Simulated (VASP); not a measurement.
The system is Si2Ge.

```xyz
6
Lattice="2.8984 0.0000 0.0000 -1.4492 2.5101 0.0000 0.0000 0.0000 13.6564" Properties=species:S:1:pos:R:3 pbc="T T T"
Si    0.0000    1.6734   10.2423
Si    0.0000    1.6734    5.6902
Si    1.4492    0.8367    3.4141
Si    1.4492    0.8367    7.9662
Ge    0.0000    1.6734    1.1380
Ge    1.4492    0.8367   12.5184
```

- Program: VASP 6.6.1
- Task: relaxation of cell and atoms
- Functional: PBE
- Potentials or basis: VASP PAW PBE potentials, release 64 (Si, Ge_d)
- Cutoff: 600 eV
- k mesh: 6 × 6 × 2
- Occupations: gaussian, width 0.1 eV
- Spin: no spin polarisation

At the start: pressure -0.5 GPa; volume 16.56 Å³/atom.

Q: Where does the relaxation end?

A: Over 24 steps the energy falls by 81.1 meV/atom and the volume is 16.72 Å³/atom (+1.0 %); space group P-3m1 (No. 164, to 0.05 Å).

Step by step:
```tsv
step	energy change (eV)	largest force (eV/Å)	pressure (GPa)	volume (Å³)
1	0.0000	0.5478	-0.47	99.35
2	-0.0779	0.5078	0.09	98.64
3	-0.2457	0.6090	1.64	96.29
4	-0.3279	0.4865	-0.40	98.55
5	-0.3732	0.2410	-3.23	102.99
6	-0.3765	0.2563	-2.69	101.98
7	-0.4127	0.2265	-1.60	101.07
8	-0.4173	0.1936	-1.05	100.65
9	-0.4295	0.1943	-0.43	99.62
10	-0.4350	0.1897	0.32	98.42
11	-0.4411	0.1704	0.24	98.45
12	-0.4531	0.2331	0.19	98.55
13	-0.4599	0.2384	0.11	98.76
14	-0.4726	0.2313	0.15	99.40
15	-0.4788	0.0807	-0.08	99.78
16	-0.4796	0.0812	-0.25	99.97
17	-0.4813	0.0859	0.19	99.62
18	-0.4820	0.0855	0.76	99.08
19	-0.4821	0.0875	0.56	99.24
20	-0.4829	0.0822	0.57	99.26
21	-0.4844	0.0518	0.67	99.32
22	-0.4856	0.0430	0.49	99.62
23	-0.4867	0.0433	-0.27	100.52
24	-0.4868	0.0397	-0.13	100.32
```

Final structure:
```cif
data_structure
_symmetry_space_group_name_H-M 'P 1'
_symmetry_Int_Tables_number 1
_cell_length_a 3.0348
_cell_length_b 3.0348
_cell_length_c 12.5780
_cell_angle_alpha 90.000
_cell_angle_beta 90.000
_cell_angle_gamma 120.000
_cell_volume 100.32
loop_
_atom_site_label
_atom_site_type_symbol
_atom_site_fract_x
_atom_site_fract_y
_atom_site_fract_z
_atom_site_occupancy
Si1 Si 0.33333 0.66667 0.72924 1
Si2 Si 0.33333 0.66667 0.42605 1
Si3 Si 0.66667 0.33333 0.27076 1
Si4 Si 0.66667 0.33333 0.57395 1
Ge1 Ge 0.33333 0.66667 0.10764 1
Ge2 Ge 0.66667 0.33333 0.89236 1
```

Caveat: the k points lie up to 0.40 Å⁻¹ apart in the final cell.

Timing: the PBE cell relaxation behind this (6 atoms in its input) took 19 min (wall time) on one MPI rank of AMD EPYC 7R13 (Zen 3). Launch command: `mpirun -np 1 vasp_std > vasp.out`. The host was shared with other jobs, which can slow a run.

Follow-up:

The output of the VASP run above holds a warning:

```
Your highest band is occupied at some k-points! Unless you are
performing a calculation for an insulator or semiconductor, without
unoccupied bands, you have included TOO FEW BANDS!! Please increase
the parameter NBANDS in file INCAR to ensure that the highest band
is unoccupied at all k-points. It is always recommended to include
a few unoccupied bands to accelerate the convergence of
molecular-dynamics runs (even for insulators or semiconductors),
since the presence of unoccupied bands improves wavefunction
prediction and helps to suppress 'band-crossings'.
```

With 26 bands the highest one wasn't always empty. A run without an empty band can't tell whether further states should be occupied, and if they should, its results are off.

So the calculation was run again with this line in the INCAR, and nothing else changed:

```
NBANDS = 37
```

The warning no longer appears.

|  | first run | second run |
| --- | --- | --- |
| relaxed volume per atom (Å³) | 16.72 | 16.73 |
| relaxed length of the first cell vector (Å) | 3.035 | 3.033 |
| relaxed length of the third cell vector (Å) | 12.578 | 12.601 |

Here the values hardly move, which could only be known by checking.

Both runs used VASP 6.6.1, the later one in a build with local bug fixes. The second took 7.7 min on one core of an Intel Xeon 6975P-C, on a shared host.
